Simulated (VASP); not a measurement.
# Al8HRu8 (a cell with a defect) (H interstitial hop) in VASP: single point with PBE

Aim: the single point of Al8HRu8 (a cell with a defect) (H interstitial hop) with PBE.

Program: VASP 6.6.1. These are calculated values, not measurements. Logs are shortened: lines on timing, memory, paths and dates and some standing lists are left out, and cuts for length are marked.

**1. The cell of the first run**

The cell holds a defect, 17 atoms: a = 6.188 Å, b = 6.188 Å, c = 6.188 Å, α = 90.00°, β = 90.00°, γ = 90.00°.

**2. Single point, PBE**

INCAR

```
ALGO = Normal ; EDIFF = 1E-6
ENCUT = 520 ; GGA = PE
ISIF = 2 ; ISMEAR = -1
LASPH = T ; LCHARG = T
LELF = T ; LREAL = Auto
LVHAR = T ; LWAVE = F
NBANDS = 82 ; NELM = 60
PREC = Accurate ; SIGMA = 1.0
```

KPOINTS

```
k-points
0
Gamma
  3 3 3
```

POSCAR

```
Al8HRu8
1.0
    6.1881700300      0.0000000000      0.0000000000
    0.0000000000      6.1881700300      0.0000000000
    0.0000000000      0.0000000000      6.1881700300
Al Ru H
8 8 1
Direct
   -0.0009002661      0.0042990092     -0.0092914383
   -0.0009023669      0.0042896365      0.5097014117
   -0.0009020437      0.4960615150     -0.0006345979
   -0.0009051141      0.4960590910      0.5010545904
    0.4990956915      0.0005694737     -0.0031705658
    0.4991023170      0.0005691505      0.5035874879
    0.4990979538      0.4937042753     -0.0038546129
    0.4991010242      0.4937037905      0.5042746054
    0.2484598827      0.2473354792      0.2502109658
    0.2500540535      0.2495891342      0.7502069235
    0.2646376864      0.7439357642      0.2502129050
    0.2478614829      0.7475129121      0.7502074082
    0.7497332778      0.2473332169      0.2502061179
    0.7481439549      0.2495894574      0.7502095090
    0.7335598372      0.7439347946      0.2502085419
    0.7503345864      0.7475175985      0.7502099938
   -0.0009015589     -0.1747537632      0.2501823629
```

Potentials or basis: VASP PAW PBE potentials, release 64 (Al, Ru_pv, H).

The run is started by

```
$ cat potpaw_PBE.64/Al/POTCAR potpaw_PBE.64/Ru_pv/POTCAR potpaw_PBE.64/H/POTCAR > POTCAR
$ mpirun -np 1 vasp_std > vasp.out
```

OUTCAR:

```text
EDIFF = 1E-6
   ENCUT = 520
   GGA = PE
   ISIF = 2
   ISMEAR = -1
   LASPH = T
   LREAL = Auto
   NELM = 60
   PREC = Accurate

 ion  position               nearest neighbor table
   1  0.999  0.004  0.991-  17 1.95  14 2.63  10 2.63  16 2.67  12 2.67  13 2.69   9 2.69  15 2.81
                            11 2.81   2 2.98   3 3.04   5 3.09   5 3.09   3 3.15   2 3.21
   2  0.999  0.004  0.510-  17 1.95  10 2.63  14 2.63  16 2.67  12 2.67   9 2.69  13 2.69  11 2.81
                            15 2.81   1 2.98   4 3.04   6 3.09   6 3.09   4 3.15   1 3.21
   3  0.999  0.496  0.999-  14 2.67  10 2.67   9 2.68  13 2.68  12 2.68  16 2.68  15 2.73  11 2.73
                             1 3.04   4 3.08   7 3.09   7 3.09   4 3.10   1 3.15
   4  0.999  0.496  0.501-  14 2.67  10 2.67   9 2.68  13 2.68  12 2.68  16 2.68  15 2.73  11 2.73
                             2 3.04   3 3.08   8 3.09   8 3.09   3 3.10   2 3.15
   5  0.499  0.001  0.997-  10 2.66  14 2.66  11 2.66  15 2.66  13 2.68   9 2.68  16 2.68  12 2.68
                             7 3.05   6 3.05   1 3.09   1 3.09   6 3.14   7 3.14
   6  0.499  0.001  0.504-  14 2.66  10 2.66  15 2.66  11 2.66  13 2.68   9 2.68  16 2.68  12 2.68
                             8 3.05   5 3.05   2 3.09   2 3.09   5 3.14   8 3.14
   7  0.499  0.494  0.996-  14 2.64  10 2.64  15 2.64  11 2.64  12 2.68  16 2.68  13 2.68   9 2.68
                             8 3.04   5 3.05   3 3.09   3 3.09   5 3.14   8 3.14
   8  0.499  0.494  0.504-  14 2.64  10 2.64  15 2.64  11 2.64  12 2.68  16 2.68  13 2.68   9 2.68
                             7 3.04   6 3.05   4 3.09   4 3.09   6 3.14   7 3.14
   9  0.248  0.247  0.250-   4 2.68   3 2.68   5 2.68   6 2.68   7 2.68   8 2.68   2 2.69   1 2.69
                            11 3.07  13 3.09  10 3.09  10 3.09  13 3.10  11 3.12
  10  0.250  0.250  0.750-   1 2.63   2 2.63   8 2.64   7 2.64   5 2.66   6 2.66   4 2.67   3 2.67
                            12 3.08  14 3.08   9 3.09   9 3.09  14 3.11  12 3.11
  11  0.265  0.744  0.250-  17 1.72   8 2.64   7 2.64   6 2.66   5 2.66   4 2.73   3 2.73   2 2.81
                             1 2.81  15 2.90   9 3.07  12 3.10  12 3.10   9 3.12  15 3.29
  12  0.248  0.748  0.750-   2 2.67   1 2.67   3 2.68   4 2.68   5 2.68   6 2.68   8 2.68   7 2.68
                            16 3.08  10 3.08  11 3.10  11 3.10  10 3.11  16 3.11
  13  0.750  0.247  0.250-   3 2.68   4 2.68   6 2.68   5 2.68   7 2.68   8 2.68   1 2.69   2 2.69
                            15 3.07   9 3.09  14 3.09  14 3.09   9 3.10  15 3.12
  14  0.748  0.250  0.750-   1 2.63   2 2.63   8 2.64   7 2.64   6 2.66   5 2.66   4 2.67   3 2.67
                            16 3.08  10 3.08  13 3.09  13 3.09  10 3.11  16 3.11
  15  0.734  0.744  0.250-  17 1.72   7 2.64   8 2.64   6 2.66   5 2.66   3 2.73   4 2.73   2 2.81
                             1 2.81  11 2.90  13 3.07  16 3.10  16 3.10  13 3.12  11 3.29
  16  0.750  0.748  0.750-   2 2.67   1 2.67   4 2.68   3 2.68   6 2.68   5 2.68   8 2.68   7 2.68
                            12 3.08  14 3.08  15 3.10  15 3.10  14 3.11  12 3.11
  17  0.999  0.825  0.250-  15 1.72  11 1.72   1 1.95   2 1.95

  LATTYP: Found a simple cubic cell.
 ALAT       =     6.1881700300

  Lattice vectors:

 A1 = (   6.1881700300,   0.0000000000,   0.0000000000)
 A2 = (   0.0000000000,   6.1881700300,   0.0000000000)
 A3 = (   0.0000000000,   0.0000000000,   6.1881700300)

Analysis of symmetry for initial positions (statically):
=====================================================================
 Subroutine PRICEL returns:
 Original cell was already a primitive cell.

 Routine SETGRP: Setting up the symmetry group for a
 simple cubic supercell.

 Subroutine GETGRP returns: Found  2 space group operations
 (whereof  1 operations were pure point group operations)
 out of a pool of 48 trial point group operations.

The static configuration has the point symmetry C_1 .
 The point group associated with its full space group is C_1h.

Analysis of symmetry for dynamics (positions and initial velocities):
=====================================================================
 Subroutine PRICEL returns:
 Original cell was already a primitive cell.

 Routine SETGRP: Setting up the symmetry group for a
 simple cubic supercell.

 Subroutine GETGRP returns: Found  2 space group operations
 (whereof  1 operations were pure point group operations)
 out of a pool of 48 trial point group operations.

The dynamic configuration has the point symmetry C_1 .
 The point group associated with its full space group is C_1h.

 Subroutine INISYM returns: Found  2 space group operations
 (whereof  1 operations are pure point group operations),
 and found     1 'primitive' translations

----------------------------------------------------------------------------------------

                                     Primitive cell

  volume of cell :     236.9664

  direct lattice vectors                    reciprocal lattice vectors
     6.188170030  0.000000000  0.000000000     0.161598662  0.000000000  0.000000000
     0.000000000  6.188170030  0.000000000     0.000000000  0.161598662  0.000000000
     0.000000000  0.000000000  6.188170030     0.000000000  0.000000000  0.161598662

  length of vectors
     6.188170030  6.188170030  6.188170030     0.161598662  0.161598662  0.161598662

  position of ions in fractional coordinates (direct lattice)
     0.999099734  0.004299009  0.990708562
     0.999097633  0.004289636  0.509701412
     0.999097956  0.496061515  0.999365402
     0.999094886  0.496059091  0.501054590
     0.499095692  0.000569474  0.996829434
     0.499102317  0.000569150  0.503587488
[... 9 lines left out ...]
     0.750334586  0.747517598  0.750209994
     0.999098441  0.825246237  0.250182363

  ion indices of the primitive-cell ions
   primitive index   ion index
                 1           1
                 2           2
                 3           3
                 4           4
                 5           5
                 6           6
[... 9 lines left out ...]
                16          16
                17          17

----------------------------------------------------------------------------------------

 KPOINTS: k-points

Automatic generation of k-mesh.
 Grid dimensions read from file:
 generate k-points for:    3    3    3

 Generating k-lattice:

  Cartesian coordinates                     Fractional coordinates (reciprocal lattice)
     0.053866221  0.000000000  0.000000000     0.333333333  0.000000000  0.000000000
     0.000000000  0.053866221  0.000000000     0.000000000  0.333333333  0.000000000
     0.000000000  0.000000000  0.053866221     0.000000000  0.000000000  0.333333333

  Length of vectors
     0.053866221  0.053866221  0.053866221

  Shift w.r.t. Gamma in fractional coordinates (k-lattice)
     0.000000000  0.000000000  0.000000000

 Subroutine IBZKPT returns following result:
 ===========================================

 Found     10 irreducible k-points:

 Following reciprocal coordinates:
            Coordinates               Weight
  0.000000  0.000000  0.000000      1.000000
  0.333333  0.000000  0.000000      2.000000
  0.000000  0.333333  0.000000      2.000000
  0.000000  0.000000  0.333333      2.000000
  0.333333  0.333333  0.000000      4.000000
  0.000000  0.333333  0.333333      2.000000
  0.333333  0.000000  0.333333      4.000000
  0.000000 -0.333333  0.333333      2.000000
  0.333333  0.333333  0.333333      4.000000
 -0.333333 -0.333333  0.333333      4.000000
   k-points           NKPTS =     10   k-points in BZ     NKDIM =     10   number of bands    NBANDS=     82
   number of dos      NEDOS =    301   number of ions     NIONS =     17
   total plane-waves  NPLWV = 110592
   dimension x,y,z NGX =    48 NGY =   48 NGZ =   48
   dimension x,y,z NGXF=    96 NGYF=   96 NGZF=   96
   ions per type =               8   8   1
   NGX,Y,Z   is equivalent  to a cutoff of  12.90, 12.90, 12.90 a.u.
   NGXF,Y,Z  is equivalent  to a cutoff of  25.79, 25.79, 25.79 a.u.
 SYSTEM =  unknown system
   PREC   = accura    normal or accurate (medium, high low for compatibility)
   ISTART =      0    job   : 0-new  1-cont  2-samecut
   ICHARG =      2    charge: 1-file 2-atom 10-const
   ISPIN  =      1    spin polarized calculation?
   LNONCOLLINEAR =      F non collinear calculations
   LSORBIT =      F    spin-orbit coupling
   LASPH  =      T    aspherical Exc in radial PAW
   ENCUT  =  520.0 eV  38.22 Ry    6.18 a.u.  11.51 11.51 11.51*2*pi/ulx,y,z
   NELM   =     60;   NELMIN=  2; NELMDL= -5     # of ELM steps
   EDIFF  = 0.1E-05   stopping-criterion for ELM
   LREAL  =      T    real-space projection
   EDIFFG = 0.1E-04   stopping-criterion for IOM
   NSW    =      0    number of steps for IOM
   IBRION =     -1    ionic relax: 0-MD 1-quasi-New 2-CG
   NFREE  =      0    steps in history (QN), initial steepest desc. (CG)
   ISIF   =      2    stress and relaxation
   ISYM   =      2    0-nonsym 1-usesym 2-fastsym
   POTIM  = 0.5000    time-step for ionic-motion
   TEBEG  =    0.0;   TEEND  =   0.0 temperature during run
   PSTRESS=    0.0 pullay stress
   NELECT =     137.0000    total number of electrons
   NUPDOWN=      -1.0000    fix difference up-down
   EMIN   =  10.00;   EMAX   =-10.00  energy-range for DOS
   EFERMI =   0.00;   METHOD = LEGACY
   ISMEAR =    -1;   SIGMA  =   1.00  broadening in eV -4-tet -1-fermi 0-gaus
   EFERMI_NEDOS =   21; number of points for ismear=-14 and -15
   IALGO  =     38    algorithm
   IMIX   =      4    mixing-type and parameters
     AMIX     =   0.40;   BMIX     =  1.00
     AMIX_MAG =   1.60;   BMIX_MAG =  1.00
  volume/ion in A,a.u.               =      13.94        94.07
  Fermi-wavevector in a.u.,A,eV,Ry     =   1.363807  2.577221 25.306406  1.859968
  Thomas-Fermi vector in A             =   2.490177
   LORBIT       =      0    0 simple, 1 ext, 2 COOP (PROOUT), +10 PAW based schemes
   GGA     = PE    functional components
   LHFCALC =     F    Hartree Fock is set to
   AEXX    =    0.0000 exact exchange contribution
   IVDW    =     0    specifies the selected vdW correction
   LEPSILON=     F    determine dielectric tensor
   LRPA    =     F    only Hartree local field effects (RPA)
 non-spin polarized calculation
  energy-cutoff  :      520.00
  volume of cell :      236.97
 maximum number of plane-waves:      6403
 NGX is ok and might be reduce to    48
   NGX = 23   NGY = 23   NGZ = 23

 number of electron     137.0000020 magnetization

 Free energy of the ion-electron system (eV)
  ---------------------------------------------------
  ext. energy  EPLUGINS =         0.00000000
  ---------------------------------------------------
  free energy    TOTEN  =      -133.65757915 eV

  energy without entropy =     -101.08863179  energy(sigma->0) =     -117.37310547

 E-fermi :  10.3005     XC(G=0): -12.0989

 val. band max:       10.2036168263   @ k =   0.0000   0.3333   0.0000
 cond. band min:      10.4769908603   @ k =   0.0000   0.0000   0.0000
 fundamental gap:      0.2733740340
 Fermi energy:        10.3005323897

 k-point     1 :       0.0000    0.0000    0.0000
  band No.  band energies     occupation
      1     -32.6335      2.00000
      2     -32.4688      2.00000
      3     -32.4415      2.00000
      4     -32.4391      2.00000
      5     -32.4200      2.00000
      6     -32.4186      2.00000
[... 72 lines left out ...]
     79      12.3531      0.22758
     80      13.3268      0.09251

 k-point     2 :       0.3333    0.0000    0.0000
  band No.  band energies     occupation
      1     -32.5989      2.00000
      2     -32.4966      2.00000
      3     -32.4367      2.00000
      4     -32.4353      2.00000
      5     -32.4239      2.00000
      6     -32.4145      2.00000
[... 656 lines left out ...]
 k-point    10 :      -0.3333   -0.3333    0.3333
  band No.  band energies     occupation
      1     -32.5980      2.00000
      2     -32.4928      2.00000
      3     -32.4095      2.00000
      4     -32.4058      2.00000
      5     -32.3938      2.00000
      6     -32.3885      2.00000
[... 72 lines left out ...]
     79      13.6179      0.06996
     80      13.8517      0.05578
 [bands above 80 left out]

------------------------ aborting loop because EDIFF is reached ----------------------------------------

  FORCE on cell =-STRESS in cart. coord.  units (eV):
  Direction    XX          YY          ZZ          XY          YZ          ZX
  --------------------------------------------------------------------------------------
  -------------------------------------------------------------------------------------
  Total        3.2467643      1.8426833      1.8562024      0.0000000     -0.0001531      0.0000000
  in kB       21.9520268     12.4587529     12.5501579      0.0000000     -0.0010353      0.0000000
  external PRESSURE =      15.6536459 kB  Pullay stress =       0.0000000 kB

 VOLUME and BASIS-vectors are now :
 -----------------------------------------------------------------------------
  energy-cutoff  :      520.00
  volume of cell :      236.97
      direct lattice vectors                 reciprocal lattice vectors
     6.188170030  0.000000000  0.000000000     0.161598662  0.000000000  0.000000000
     0.000000000  6.188170030  0.000000000     0.000000000  0.161598662  0.000000000
     0.000000000  0.000000000  6.188170030     0.000000000  0.000000000  0.161598662

 POSITION                                       TOTAL-FORCE (eV/Angst)
 -----------------------------------------------------------------------------------
      6.18260      0.02660      6.13067         0.000000     -0.001847      0.006183
      6.18259      0.02655      3.15412         0.000000     -0.001896     -0.004705
      6.18259      3.06971      6.18424         0.000000     -0.000184     -0.001562
      6.18257      3.06970      3.10061         0.000000      0.000135      0.000498
      3.08849      0.00352      6.16855         0.000000     -0.002091     -0.000258
      3.08853      0.00352      3.11629         0.000000     -0.003002     -0.000455
[... 9 lines left out ...]
      4.64320      4.62577      4.64243         0.001056      0.003595     -0.000185
      6.18259      5.10676      1.54817         0.000000     -0.004397      0.000381
 -----------------------------------------------------------------------------------
    total drift:                                0.019202      0.020382     -0.004469

  FREE ENERGIE OF THE ION-ELECTRON SYSTEM (eV)
  ---------------------------------------------------
  free  energy   TOTEN  =      -133.6575791521 eV

  energy  without entropy=     -101.0886317949  energy(sigma->0) =     -117.37310547
```

It took 7.8 min on 1 thread of Intel Xeon Platinum 8488C (Sapphire Rapids), shared host; peak memory 0.43 GiB.

Results:

| Quantity | Value |
| --- | --- |
| Free energy | -133.6576 eV |
| Pressure | 1.6 GPa |
| Largest force | 0.008 eV/Å |

Forces on the atoms (eV/Å):
```
Al   0.000 -0.002  0.006
Al   0.000 -0.002 -0.005
Al   0.000  0.000 -0.002
Al   0.000  0.000  0.000
Al   0.000 -0.002  0.000
Al   0.000 -0.003  0.000
Al   0.000  0.003  0.002
Al   0.000  0.002 -0.002
Ru  -0.001  0.006  0.000
Ru  -0.002 -0.003  0.000
Ru   0.008 -0.002  0.001
Ru  -0.001  0.004  0.000
Ru   0.001  0.006  0.000
Ru   0.002 -0.003  0.000
Ru  -0.008 -0.002  0.001
Ru   0.001  0.004  0.000
H    0.000 -0.004  0.000
```

Stress tensor (GPa, compression positive):
```
2.20 0.00 0.00
0.00 1.25 0.00
0.00 0.00 1.26
```

Follow-up:

The output of the VASP run above holds a warning:

```
Your highest band is occupied at some k-points! Unless you are
performing a calculation for an insulator or semiconductor, without
unoccupied bands, you have included TOO FEW BANDS!! Please increase
the parameter NBANDS in file INCAR to ensure that the highest band
is unoccupied at all k-points. It is always recommended to include
a few unoccupied bands to accelerate the convergence of
molecular-dynamics runs (even for insulators or semiconductors),
since the presence of unoccupied bands improves wavefunction
prediction and helps to suppress 'band-crossings'.
```

With 82 bands the highest one wasn't always empty. A run without an empty band can't tell whether further states should be occupied, and if they should, its results are off.

So the calculation was run again with this line in the INCAR, and nothing else changed:

```
NBANDS = 115
```

The warning no longer appears.

|  | first run | second run |
| --- | --- | --- |
| energy per atom, σ → 0 (eV) | -6.9043 | -6.8796 |
| pressure (GPa) | 1.57 | 2.35 |

With the change the energy per atom rises by 0.0247 eV and the pressure rises by 0.78 GPa. As far as this setting goes, the second run's values are the better ones. The other settings and the input cell are as before, and weren't tested.

Both runs used VASP 6.6.1, the later one in a build with local bug fixes that don't change this comparison. The second took 5.2 min on one core of an Intel Xeon 6975P-C, on a shared host.
